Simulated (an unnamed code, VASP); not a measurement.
# GeF2 (1T-GeF2 monolayer): VASP beside the unnamed code, part 2 of 2

Aim: how closely do two programs agree when they are given the same cell, functional and k mesh? Of the first pair: The structure shown is the start of the unnamed-code relaxation below; VASP solves that cell, so the two are compared at the walk's first step.

VASP 6.6.1 and the unnamed code.

So far: The starting structure; the unnamed code: relaxation, r2SCAN with D4; VASP: single point, r2SCAN with D4, start cell, pair 1.

## Step 4: Differences

Known differences besides the potentials themselves: VASP keeps PBE cores, the unnamed code makes them for the functional; the unnamed code cuts the interaction across the vacuum, VASP repeats the sheet with a dipole correction; the cutoff is 500 eV in the unnamed code and 580 eV in VASP. Total energies have different zeros and are not compared.

Forces (eV/Å; atoms numbered as in POSCAR):

```
atom        unnamed x, y, z           VASP x, y, z
  F1  0.000, 0.000, -21.624  0.000, 0.000, -22.026
  F2   0.000, 0.000, 21.624   0.000, 0.000, 22.026
 Ge3    0.000, 0.000, 0.000    0.000, 0.000, 0.000
```

The forces differ by 189 meV/Å r.m.s., which is 1.8 % of the r.m.s. force of 10.383 eV/Å (both taken over all components). With vacuum in the cell, a pressure given here is an average over mostly empty space and none of the material.

## Step 5: unnamed code: relaxation, r2SCAN with D4

This run makes the geometry at which the two programs are then compared.

The structure compared here is the end of the unnamed-code relaxation.

The input, input.yaml:

```yaml
crystal:
  lattice:
    - [2.41304, 0.0, 0.0]
    - [-1.20652, 2.0897539403, 0.0]
    - [0.0, 0.0, 35.1513208612]
  atoms:
    - { symbol: F, position: [0.6666666667, 0.3333333333, 0.4708215679] }
    - { symbol: Ge, position: [0.0, 0.0, 0.5] }
    - { symbol: F, position: [0.3333333333, 0.6666666667, 0.5291784321] }
  periodic: [true, true, false]
kpoints:
  mp_grid: { grid: [18, 18, 1] }
hamiltonian:
  xc: r2scan
  dispersion: d4
  pseudopotentials: { kind: paw, paw: { folder: soft_1 } }
scf:
  occupations: { method: fermi_dirac, width: 0.05 }
  convergence: { dr2_threshold: 1.0e-09 }
relax:
  f_tol: 0.004
  max_steps: 90
  cell: {}
output:
  write_potential: true
  write_density: true
  volumetric_format: npy
```

The run is started by

```sh
$ dft run input.yaml --threads 4 --pin off --max-ram 6144MiB --backend cpu --events-out ev --progress --plain --runs-dir out
```

Numbers of over 12 decimals in the logs are rounded to 6 here.

The program printed:

```text
[...]
Crystal: 3 atoms, lattice volume = 177.256 Å³
Basis set: ecut = 500 eV, 4611 PW (Γ), exchange–correlation on 72×72×1080 points (64 copies of the dense FFT grid, shifted against one another)
Bands: 18, of which v1, the nominal top of the filled ones, is band 14 counted from 1 (13 counted from 0)
Symmetry: 12 space group operations
[...]
° read free of the cell's end (the report's vacuum.weakly_bound_levels)
--- Relaxed structure (16 steps of the walk, 16 accepted, 3 SCFs on fresh bases) ---
[...]
cell:  # Å, volume = 386.6062 Å³
    - [3.563677, 0.0, 0]
    - [-1.781838, 3.086235, 0]
    - [0, 0, 35.1513208612]
  atoms:
    - { symbol: F, position: [0.666667, 0.333333, 0.472746] }
    - { symbol: Ge, position: [0, 0, 0.5] }
    - { symbol: F, position: [0.333333, 0.666667, 0.527254] }
[key lines of the parts left out:]
SCF converged after 6 iterations
Free energy (F): -5922.104874 eV
Fermi energy:    -5.427518 eV
P = ½ c Tr σ = 0.0436 N/m
```

It took 2.4 min on 4 threads of Arm Neoverse V1, shared host; peak memory 1.6 GiB.

## Step 6: VASP: single point, r2SCAN with D4, relaxed cell, pair 2

The same cell, functional, mesh and smearing now go to VASP, with its own data sets.

The input, INCAR:

```
SYSTEM = GeF2
PREC = Accurate
ENCUT = 580
EDIFF = 1E-06
NELM = 300
ISMEAR = -1
SIGMA = 0.05
LREAL = .FALSE.
ALGO = Normal
METAGGA = R2SCAN
IVDW = 13
VDW_S6 = 1
VDW_S8 = 0.6018749
VDW_A1 = 0.51559235
VDW_A2 = 5.77342911
LASPH = .TRUE.
NBANDS = 20
LORBIT = 11
LWAVE = .FALSE.
LCHARG = .FALSE.
ISIF = 2
LDIPOL = .TRUE.
IDIPOL = 3
DIPOL = 0.5 0.5 0.5
LVHAR = .TRUE.
GGA_COMPAT = .FALSE.
EFERMI = MIDGAP
NELMDL = -8
LMIXTAU = .TRUE.
KPAR = 2
AMIX = 0.1
BMIX = 1E-04
```

The input, POSCAR:

```
GeF2
1.0
    3.5636766415      0.0000000000      0.0000000000
   -1.7818383207      3.0862345024      0.0000000000
    0.0000000000      0.0000000000     35.1513208612
F Ge
2 1
Direct
    0.6666666667      0.3333333333      0.4727460615
    0.3333333333      0.6666666667      0.5272539385
    0.0000000000      0.0000000000      0.5000000000
```

The input, KPOINTS:

```
Automatic mesh
0
Gamma
18 18 1
0 0 0
```

The projector-augmented-wave data sets are F and Ge_d (PBE family, release 64).

The run is started by

```sh
$ mpirun -np 2 vasp_std
```

The program printed:

```text
[banner, memory and clock lines left out]
running    2 mpi-ranks, on    1 nodes
[...]
[... a notice as in an earlier step ...]

 LDA part: xc-table for (None), standard interpolation
 POSCAR, INCAR and KPOINTS ok, starting setup
[...]
entering main loop
       N       E                     dE             d eps       ncg     rms          rms(c)
DAV:   1     0.265933638635E+03    0.26593E+03   -0.12499E+04  1728   0.130E+03
DAV:   2     0.163240501479E+02   -0.24961E+03   -0.23881E+03  2056   0.286E+02
DAV:   3    -0.321324786593E+02   -0.48457E+02   -0.47613E+02  1864   0.151E+02
DAV:   4    -0.337247167511E+02   -0.15922E+01   -0.15886E+01  1984   0.350E+01
[...]
DAV:  35    -0.255011610972E+02   -0.18882E-05   -0.15724E-06  1400   0.152E-02    0.265E-03
DAV:  36    -0.255011599225E+02    0.11747E-05   -0.52151E-07  1192   0.103E-02    0.155E-03
DAV:  37    -0.255011593532E+02    0.56929E-06   -0.13184E-07  1192   0.542E-03
   1 F= -.25590188E+02 E0= -.25590188E+02  d E =-.511798E-13
```

From OUTCAR (step 6):

```text
  Edisp (eV):   -0.08903

  Total      -0.05452    -0.05452    -0.10923    -0.00000     0.00000     0.00000
  in kB      -0.22594    -0.22594    -0.45266    -0.00000     0.00000     0.00000
  external pressure =       -0.30 kB  Pullay stress =        0.00 kB

 POSITION                                       TOTAL-FORCE (eV/Angst)
 -----------------------------------------------------------------------------------
      1.78184      1.02874     16.61765         0.000000     -0.000000      0.006168
     -0.00000      2.05749     18.53367        -0.000000      0.000000     -0.006168
      0.00000      0.00000     17.57566         0.000000      0.000000      0.000000
 -----------------------------------------------------------------------------------
    total drift:                               -0.000000      0.000000      0.000000

  FREE ENERGIE OF THE ION-ELECTRON SYSTEM (eV)
  ---------------------------------------------------
  free  energy   TOTEN  =       -25.5901883297 eV

  energy  without entropy=      -25.5901883297  energy(sigma->0) =      -25.59018833

[... 1 part as in an earlier step ...]

[... 2 further parts left out ...]
[key lines of the parts left out:]
E-fermi :  -4.5545
```

## Step 7: Side by side

Both answers:

```
              quantity  unnamed  VASP  difference
gap on the k mesh (eV)   2.864  2.868      -0.005
```

At this near-relaxed geometry the largest component of a force difference is 5 meV/Å. A gap on the mesh is an upper bound, since the band edges may lie between its points. With vacuum in the cell, a pressure given here is an average over mostly empty space and none of the material.

## Step 8: What came out

```
r.m.s. force difference (single point, r2SCAN with D4, start cell, pair 1)           : 1.8 % of the r.m.s. force
difference in gap on the k mesh (single point, r2SCAN with D4, relaxed cell, pair 2) : -0.0047 eV
```

The r.m.s. force difference is 1.8 % of the r.m.s. force (single point, r2SCAN with D4, start cell, pair 1), within the 3 % picked in this series as the mark of a large difference. VASP runs on this material, other cells of it included, that failed, at least at their first try: single point, r2SCAN (not converged). How closely two codes agree says nothing of how well the functional describes the real material.

[Lines on the potential files, build, host, timing and source positions are cut from VASP's logs without a mark.]

[Logs are printed without paths, hosts, clocks, repeated set-up lines and the standing remarks that a program may print on its own settings, such as how far it seeks lower states.]

[Hosts, paths, dates, database ids (printed as entryN), source tags and the programs' standing remarks are cut or masked in the printed files.]
